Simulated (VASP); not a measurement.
# TiTe2: interstitial Li from one void to a neighbouring one, part 4 of 4

Wanted: the minimum-energy path in TiTe2 for this move: interstitial Li from one void to a neighbouring one. The start is a cell from a database of measured crystal structures.

VASP 6.6.1, plane waves and PAW; the level of theory is named at each step.

So far. Step 3 (Relax the start): The run ended after 16 ionic steps, 0.168 eV below its first step, once the forces on the free atoms met EDIFFG = -0.05. Step 4 (Relax the end): The run ended after 15 ionic steps, 0.167 eV below its first step, once the forces on the free atoms met EDIFFG = -0.05.

## Step 5: Nudged elastic band

Level of this step: PBE, no spin polarisation; plane waves and PAW (Te, Ti, Li) (VASP).

Images on a straight line between the ends relax across the path, while springs keep them spaced along it.

File INCAR:

```
SYSTEM = LiTi8Te16
PREC = Normal
ENCUT = 280
EDIFF = 1E-05
NELM = 120
ISMEAR = 1
SIGMA = 0.15
LREAL = Auto
ALGO = Fast
GGA = PE
NBANDS = 84
LASPH = .TRUE.
LWAVE = .FALSE.
LCHARG = .FALSE.
IMAGES = 3
SPRING = -5
IBRION = 1
POTIM = 0.3
NSW = 60
EDIFFG = -0.05
ISYM = 0
ISIF = 0
```

File POSCAR:

```
LiTi8Te16
1.0
    7.5877981536      0.0000000000      0.0000000000
   -3.7938990768      6.5712259598      0.0000000000
    0.0000000000      0.0000000000     13.2271116712
Te Ti Li
16 8 1
Direct
    0.1691395952      0.3399671089      0.3759449389
    0.1660607243      0.3316438286      0.8674554990
    0.1700795594      0.8306859952      0.3759957728
    0.1661962217      0.8342493574      0.8672887694
    0.6661617482      0.3338284931      0.3729620738
    0.6656296007      0.3325549593      0.8695451210
    0.6601889408      0.8304609731      0.3758549482
    0.6678418135      0.8335232078      0.8676581080
    0.3395126598      0.1692556427      0.1239457758
    0.3316806592      0.1661914372      0.6323543721
    0.3329304208      0.6663954814      0.1269398849
    0.3327606258      0.6675849972      0.6302750439
    0.8299587060      0.1697279223      0.1237765488
    0.8341529888      0.1665863614      0.6320724134
    0.8299710332      0.6596179207      0.1238926862
    0.8332071845      0.6678140594      0.6322418316
    0.9997199330      0.9996178159      0.9971173252
    0.9995472815      0.9999342699      0.5028864285
    0.0051201691      0.5027322250      0.9952638673
    0.9943035707      0.4980643848      0.5044032964
    0.4972695594      0.9937070007      0.9957386283
    0.5029820140      0.0061265321      0.5042406051
    0.4967017959      0.5020822821      0.9959112581
    0.5017573990      0.4972166087      0.5042426547
    0.0003146540      0.9999319486      0.2495944114
```

File KPOINTS:

```
Automatic mesh
0
Gamma
3 3 2
0 0 0
```

File 00/POSCAR:

```
LiTi8Te16
1.0
    7.5877981536      0.0000000000      0.0000000000
   -3.7938990768      6.5712259598      0.0000000000
    0.0000000000      0.0000000000     13.2271116712
Te Ti Li
16 8 1
Direct
    0.1691395952      0.3399671089      0.3759449389
    0.1660607243      0.3316438286      0.8674554990
    0.1700795594      0.8306859952      0.3759957728
    0.1661962217      0.8342493574      0.8672887694
    0.6661617482      0.3338284931      0.3729620738
    0.6656296007      0.3325549593      0.8695451210
    0.6601889408      0.8304609731      0.3758549482
    0.6678418135      0.8335232078      0.8676581080
    0.3395126598      0.1692556427      0.1239457758
    0.3316806592      0.1661914372      0.6323543721
    0.3329304208      0.6663954814      0.1269398849
    0.3327606258      0.6675849972      0.6302750439
    0.8299587060      0.1697279223      0.1237765488
    0.8341529888      0.1665863614      0.6320724134
    0.8299710332      0.6596179207      0.1238926862
    0.8332071845      0.6678140594      0.6322418316
    0.9997199330      0.9996178159      0.9971173252
    0.9995472815      0.9999342699      0.5028864285
    0.0051201691      0.5027322250      0.9952638673
    0.9943035707      0.4980643848      0.5044032964
    0.4972695594      0.9937070007      0.9957386283
    0.5029820140      0.0061265321      0.5042406051
    0.4967017959      0.5020822821      0.9959112581
    0.5017573990      0.4972166087      0.5042426547
    0.0003146540      0.9999319486      0.2495944114
```

File 01/POSCAR:

```
LiTi8Te16
1.0
    7.5877981536      0.0000000000      0.0000000000
   -3.7938990768      6.5712259598      0.0000000000
    0.0000000000      0.0000000000     13.2271116712
Te Ti Li
16 8 1
Direct
    0.1693176161      0.3374210557      0.3758880772
    0.1661570974      0.3320892044      0.8672400709
    0.1701460697      0.8328144534      0.3758650584
    0.1664735970      0.8337126556      0.8670561482
    0.6647122591      0.3327683540      0.3735673486
    0.6664369467      0.3330011735      0.8689034735
    0.6619905495      0.8310858987      0.3749935494
    0.6677085252      0.8334343144      0.8678896580
    0.3380848511      0.1685555109      0.1244641899
    0.3322761868      0.1661687748      0.6317523282
    0.3347546999      0.6672736830      0.1259575588
    0.3327598368      0.6671993929      0.6306041276
    0.8303195098      0.1672755490      0.1235804112
    0.8342825322      0.1668887421      0.6319500332
    0.8301638477      0.6620713434      0.1236631595
    0.8334573883      0.6672924958      0.6321415808
    1.0013209514      1.0001969261      0.9965275274
    0.9984639701      0.9990661950      0.5031150092
    0.0041944963      0.5020669650      0.9954663086
    0.9957048877      0.4984830249      0.5038802984
    0.4974630975      0.9960064202      0.9955365090
    0.5031322936      0.0038863369      0.5041111516
    0.4969024868      0.5001879568      0.9956353318
    0.5020355759      0.4990991700      0.5041181766
    0.0003104736      1.1248867471      0.2495316264
```

File 02/POSCAR:

```
LiTi8Te16
1.0
    7.5877981536      0.0000000000      0.0000000000
   -3.7938990768      6.5712259598      0.0000000000
    0.0000000000      0.0000000000     13.2271116712
Te Ti Li
16 8 1
Direct
    0.1694956370      0.3348750026      0.3758312156
    0.1662534704      0.3325345802      0.8670246428
    0.1702125800      0.8349429116      0.3757343441
    0.1667509723      0.8331759538      0.8668235270
    0.6632627700      0.3317082150      0.3741726235
    0.6672442928      0.3334473877      0.8682618260
    0.6637921582      0.8317108244      0.3741321506
    0.6675752369      0.8333454209      0.8681212080
    0.3366570424      0.1678553790      0.1249826040
    0.3328717145      0.1661461124      0.6311502843
    0.3365789790      0.6681518846      0.1249752326
    0.3327590478      0.6668137886      0.6309332112
    0.8306803136      0.1648231758      0.1233842737
    0.8344120756      0.1671911228      0.6318276530
    0.8303566622      0.6645247661      0.1234336328
    0.8337075921      0.6667709322      0.6320413299
    1.0029219698      1.0007760362      0.9959377296
    0.9973806586      0.9981981200      0.5033435899
    0.0032688236      0.5014017051      0.9956687500
    0.9971062048      0.4989016650      0.5033573004
    0.4976566356      0.9983058398      0.9953343896
    0.5032825732      0.0016461418      0.5039816982
    0.4971031776      0.4982936315      0.9953594054
    0.5023137528      0.5009817314      0.5039936986
    0.0003062932      1.2498415456      0.2494688413
```

File 03/POSCAR:

```
LiTi8Te16
1.0
    7.5877981536      0.0000000000      0.0000000000
   -3.7938990768      6.5712259598      0.0000000000
    0.0000000000      0.0000000000     13.2271116712
Te Ti Li
16 8 1
Direct
    0.1696736580      0.3323289494      0.3757743539
    0.1663498435      0.3329799560      0.8668092147
    0.1702790904      0.8370713699      0.3756036298
    0.1670283475      0.8326392521      0.8665909059
    0.6618132808      0.3306480760      0.3747778983
    0.6680516388      0.3338936019      0.8676201785
    0.6655937670      0.8323357500      0.3732707519
    0.6674419486      0.8332565274      0.8683527579
    0.3352292336      0.1671552472      0.1255010182
    0.3334672422      0.1661234501      0.6305482404
    0.3384032580      0.6690300861      0.1239929064
    0.3327582588      0.6664281842      0.6312622948
    0.8310411173      0.1623708025      0.1231881362
    0.8345416191      0.1674935036      0.6317052727
    0.8305494767      0.6669781888      0.1232041061
    0.8339577959      0.6662493687      0.6319410790
    1.0045229882      1.0013551464      0.9953479317
    0.9962973472      0.9973300450      0.5035721706
    0.0023431508      0.5007364452      0.9958711914
    0.9985075218      0.4993203050      0.5028343024
    0.4978501736      1.0006052593      0.9951322702
    0.5034328529     -0.0005940534      0.5038522448
    0.4973038685      0.4963993061      0.9950834790
    0.5025919297      0.5028642928      0.5038692205
    0.0003021128      1.3747963440      0.2494060562
```

File 04/POSCAR:

```
LiTi8Te16
1.0
    7.5877981536      0.0000000000      0.0000000000
   -3.7938990768      6.5712259598      0.0000000000
    0.0000000000      0.0000000000     13.2271116712
Te Ti Li
16 8 1
Direct
    0.1698516789      0.3297828962      0.3757174922
    0.1664462166      0.3334253318      0.8665937866
    0.1703456007      0.8391998281      0.3754729154
    0.1673057228      0.8321025503      0.8663582847
    0.6603637917      0.3295879369      0.3753831732
    0.6688589848      0.3343398161      0.8669785310
    0.6673953757      0.8329606756      0.3724093531
    0.6673086603      0.8331676340      0.8685843079
    0.3338014249      0.1664551154      0.1260194323
    0.3340627698      0.1661007877      0.6299461965
    0.3402275371      0.6699082877      0.1230105803
    0.3327574698      0.6660425799      0.6315913785
    0.8314019211      0.1599184292      0.1229919986
    0.8346711625      0.1677958843      0.6315828925
    0.8307422912      0.6694316115      0.1229745794
    0.8342079997      0.6657278051      0.6318408282
    1.0061240066      1.0019342566      0.9947581339
    0.9952140358      0.9964619701      0.5038007513
    0.0014174780      0.5000711852      0.9960736327
    0.9999088388      0.4997389451      0.5023113044
    0.4980437117      1.0029046788      0.9949301509
    0.5035831325     -0.0028342485      0.5037227913
    0.4975045594      0.4945049808      0.9948075527
    0.5028701066      0.5047468541      0.5037447424
    0.0002979324      1.4997511425      0.2493432712
```

PAW data sets: Te, Ti and Li (PBE family, release 64).

Started as:

```sh
mpirun -np 3 vasp_std
```

What it wrote:

```text
[banner, memory and clock lines left out]
running    3 mpi-ranks, on    1 nodes
 each image running on    1 cores
[...]
01/POSCAR found :  3 types and      25 ions
 LDA part: xc-table for (Slater+PW92), standard interpolation
[...]
00/POSCAR found :  3 types and      25 ions
[...]
04/POSCAR found :  3 types and      25 ions
 POSCAR, INCAR and KPOINTS ok, starting setup
[...]
entering main loop
       N       E                     dE             d eps       ncg     rms          rms(c)
DAV:   1     0.641900910011E+03    0.64190E+03   -0.30065E+04  1688   0.773E+02
DAV:   2    -0.198050014551E+02   -0.66171E+03   -0.63416E+03  1692   0.211E+02
DAV:   3    -0.143626525136E+03   -0.12382E+03   -0.11879E+03  2368   0.829E+01
DAV:   4    -0.149734985317E+03   -0.61085E+01   -0.60324E+01  2144   0.203E+01
[...]
RMM:  20    -0.130970167164E+03   -0.18012E-04   -0.85795E-04  1884   0.646E-02    0.376E-02
RMM:  21    -0.130970146119E+03    0.21045E-04   -0.68282E-05  1540   0.240E-02    0.257E-02
RMM:  22    -0.130970144445E+03    0.16746E-05   -0.20864E-05  1141   0.111E-02
   1 F= -.13097014E+03 E0= -.13096273E+03  d E =-.130970E+03
[... from here on, the cycles between the ionic steps are left out ...]
   2 F= -.13122395E+03 E0= -.13121580E+03  d E =-.253806E+00
   6 F= -.13149507E+03 E0= -.13148704E+03  d E =-.187863E-01
  11 F= -.13155165E+03 E0= -.13154386E+03  d E =-.112915E-01
  16 F= -.13160231E+03 E0= -.13159472E+03  d E =-.714522E-02
  21 F= -.13165469E+03 E0= -.13164744E+03  d E =-.120100E-01
  26 F= -.13168913E+03 E0= -.13168219E+03  d E =-.767837E-02
  31 F= -.13170534E+03 E0= -.13169857E+03  d E =-.117125E-02
  36 F= -.13170934E+03 E0= -.13170262E+03  d E =-.307661E-04
  41 F= -.13170773E+03 E0= -.13170099E+03  d E =0.127065E-03
  46 F= -.13171057E+03 E0= -.13170387E+03  d E =-.428739E-03
  51 F= -.13171195E+03 E0= -.13170526E+03  d E =0.509840E-03
  56 F= -.13171359E+03 E0= -.13170691E+03  d E =0.110239E-03
  59 F= -.13171440E+03 E0= -.13170771E+03  d E =-.582496E-03
  60 F= -.13171491E+03 E0= -.13170823E+03  d E =-.515964E-03
 BRION: g(F)=  0.331E-02 g(S)=  0.000E+00 retain N=  5 mean eig= 3.89
 eig:   6.321  6.321  0.295  4.617  1.894
```

Wall time 29 min (3 MPI ranks of AMD EPYC 9R45, shared host); peak memory 0.9 GiB.

From OUTCAR (step 5):

```text
  tangential force (eV/A)        -0.627682
  left and right image   1.234432  1.237007 A

  tangential force (eV/A)        -0.625965
  left and right image   1.236546  1.239250 A

 k-point     1 :       0.0000    0.0000    0.0000
  band No.  band energies     occupation
    ...
     61       5.2542      2.01916
     62       5.2610      2.02197
     63       5.5046      1.44429
     64       5.5547      0.89763
     65       5.5563      0.88006
     66       5.8169     -0.02822
     67       5.8640     -0.01055
     68       5.8696     -0.00923
     69       5.8725     -0.00858
     70       5.8811     -0.00692
    ...

 POSITION                                       TOTAL-FORCE (eV/Angst)
 -----------------------------------------------------------------------------------
      0.09336      2.43254      5.13870        -0.067873     -0.006642     -0.095618
     -0.13897      2.21248     11.39738        -0.016251      0.021019      0.018828
     -1.83479      5.62062      5.01952        -0.012853      0.018006     -0.018036
     -2.06448      5.50433     11.36067         0.016508      0.040079      0.048219
      3.87605      2.32359      5.02228        -0.027353      0.020566     -0.026863
      3.64963      2.20616     11.40497        -0.020253      0.020093      0.030655
      1.94894      5.60886      5.04429        -0.027444      0.004621     -0.018076
      1.75526      5.49916     11.39085        -0.016559      0.021386      0.016106
      1.76071      1.12466      1.55315         0.022232      0.021724      0.001360
      1.95485      1.22882      8.43439        -0.013427      0.027621     -0.014519
     -0.15412      4.38166      1.57567        -0.018438      0.051002      0.009037
      0.06788      4.51461      8.41658        -0.019995      0.020028     -0.033294
      5.43636      1.13786      1.46074         0.030350      0.060309      0.112711
      5.74886      1.22874      8.42581        -0.009690      0.029478     -0.008321
[...]
-----------------------------------------------------------------------------------
    total drift:                                0.044258     -0.111388      0.037623

  FREE ENERGIE OF THE ION-ELECTRON SYSTEM (eV)
  ---------------------------------------------------
  free  energy   TOTEN  =      -131.7149114176 eV

  energy  without entropy=     -131.6948776880  energy(sigma->0) =     -131.70823351

  tangential force (eV/A)        -0.625059
  left and right image   1.238439  1.241259 A

[... 5 parts as in an earlier step ...]

[... 10 further parts left out ...]
[key lines of the parts left out:]
E-fermi :   5.5456
```

The band used up its steps before its forces met the threshold, so no barrier is taken from it.

## Step 6: What came out

```yaml
result: none
```

The session ends without its result: «nudged elastic band» used up its steps.

## Converging the band

The elastic band in step 5 stopped after 60 ionic steps without meeting its force threshold of 0.05 eV/Å, because NSW = 60 allowed no more. The sign is a missing line: its log doesn't end with «reached required accuracy». So its path isn't yet the one of least energy.

The new tries, beside the failed run:

| run | outcome | wall time |
| --- | --- | --- |
| first run | not converged after 60 ionic steps | 29 min |
| more ionic steps | converged after 225 ionic steps | 51 min |

The first run was on 3 MPI ranks of AMD EPYC 9R45 (Zen 5), shared host. The rerun used another build of VASP 6.6.1, on 15 MPI ranks of AMD EPYC (Zen 3) in a virtual machine, shared host. The input that worked differs from the first in these lines:

```diff
-NSW = 60
+NSW = 300
+KPAR = 5
```

KPAR shares the k points among the ranks. Started by `mpirun -np 15 vasp_std`, it ends with:

```text
DAV:   1    -0.131733398596E+03    0.43203E-04   -0.52100E-04  1808   0.562E-02    0.258E-02
RMM:   2    -0.131733410226E+03   -0.11630E-04   -0.65303E-05  1663   0.258E-02    0.262E-02
RMM:   3    -0.131733402767E+03    0.74590E-05   -0.28592E-05  1193   0.214E-02
 225 F= -.13173340E+03 E0= -.13172697E+03  d E =0.367474E-04
 BRION: g(F)=  0.208E-02 g(S)=  0.000E+00 retain N= 12 mean eig= 3.49
 eig:   7.264  7.264  7.126  7.126  6.711  1.146  1.088  1.088  0.068  0.778
 reached required accuracy - stopping structural energy minimisation
```

The images between the ends now lie at +0.319, +0.970 and +0.321 eV from the start, where the unfinished band had +0.338, +0.981 and +0.340 eV.

[Lines on the potential files, build, host, timing and source positions are cut from VASP's logs without a mark.]

[Logs are printed without paths, hosts, clocks, repeated set-up lines and the standing remarks that a program may print on its own settings, such as how far it seeks lower states.]

[Hosts, paths, dates, database ids (printed as entryN), source tags and the programs' standing remarks are cut or masked in the printed files.]

[Runs that stopped without an error message from VASP are left out.]
